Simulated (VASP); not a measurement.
Consider F-AlN-H chair bilayer, AA.

The cell holds 8 atoms: 2 H, 2 N, 2 Al and 2 F. Its edges and angles: a = 3.138 Å, b = 3.138 Å, c = 27.380 Å, α = 90.0°, β = 90.0°, γ = 120.0°. Vacuum lies along c.

```xyz
8
Lattice="3.1379 0.0000 0.0000 -1.5689 2.7175 0.0000 0.0000 0.0000 27.3800" Properties=species:S:1:pos:R:3
H     1.5689    0.9058    9.4109
H     1.5689    0.9058   14.5858
N     1.5689    0.9058   10.4418
N     1.5689    0.9058   15.6128
Al    0.0000    1.8117   11.0674
Al    0.0000    1.8117   16.2507
F     0.0000    1.8117   12.7262
F     0.0000    1.8117   17.9043
```

Level of theory: PBE with D3(BJ); plane waves and PAW (H, N, Al, F), in VASP 6.6.1. Run with PAW datasets (H, N, Al, F), PAW release PBE 64, 12×12×1 k-mesh, ENCUT 520 eV, ISMEAR -1, SIGMA 0.05 eV.

Q: What does the calculation give for the electronic bands?

An even count of 32 valence electrons could fill 16 bands, but bands overlap in energy here, so the system is a metal. Of the bands kept, 1 crosses the Fermi level on this path.

The electronic bands at the labelled points (eV, zero at the Fermi level; # counts the bands kept):

```
          point     #9    #10    #11    #12    #13   #14   #15   #16
              Γ  -0.37  -0.37  -0.27  -0.02  -0.02  1.60  2.54  3.61
0.46 of the way  -1.49  -0.76  -0.66  -0.12   0.88  2.83  3.51  4.20
              M  -1.59  -1.21  -1.19  -0.25   2.38  3.90  4.68  6.01
0.46 of the way  -2.05  -1.45  -1.08  -0.47   3.07  4.23  5.03  6.26
              K  -3.21  -1.46  -0.90  -0.82   4.31  4.74  4.90  5.91
0.54 of the way  -1.58  -1.11  -0.61  -0.27   1.21  3.23  3.72  4.48
              Γ  -0.37  -0.37  -0.27  -0.02  -0.02  1.60  2.54  3.61
```

Of the projections kept (H, N, Al, F), the largest for each band there; the rest of the weight can lie on other orbitals:

```
point      #9     #10     #11     #12      #13     #14     #15      #16
    Γ  F 0.52  F 0.52  N 0.63  F 0.59   F 0.59  N 0.56  N 0.57  Al 0.39
    M  F 0.86  F 0.91  N 0.66  F 0.84  Al 0.56  N 0.41  N 0.45  Al 0.42
    K  N 0.70  F 0.81  F 0.93  F 0.93   N 0.39  N 0.51  N 0.50   N 0.96
    Γ  F 0.52  F 0.52  N 0.63  F 0.59   F 0.59  N 0.56  N 0.57  Al 0.39
```

Measured cost of this study's runs, whether or not they are used above (VASP, PBE+D3(BJ), AlHNF, 8 atoms, k-mesh 12×12×1, cutoff 520 eV), all on 4 MPI ranks of AMD EPYC 7R43 (Zen 3), shared host:

| run | runs | wall time |
| --- | --- | --- |
| cell relaxation | 1 | 61 s |
| SCF, bands and DOS | 1 | 66 s |
| SCF | 2 | 27 to 29 s each |

Unfinished runs aren't counted, among them the first leg of a relaxation that had to be continued: 6.4 min for AlHNF.

[Lines on the potential files, build, host, timing and source positions are cut from VASP's logs without a mark.]

[Logs are printed without paths, hosts, clocks, repeated set-up lines and the standing remarks that a program may print on its own settings, such as how far it seeks lower states.]

[Hosts, paths, dates, database ids (printed as entryN), source tags and the programs' standing remarks are cut or masked in the printed files.]

[Runs that stopped without an error message from VASP are left out.]

[In band tables of VASP the shares of atoms and orbitals are scaled to a sum of 1 inside the atoms' spheres.]
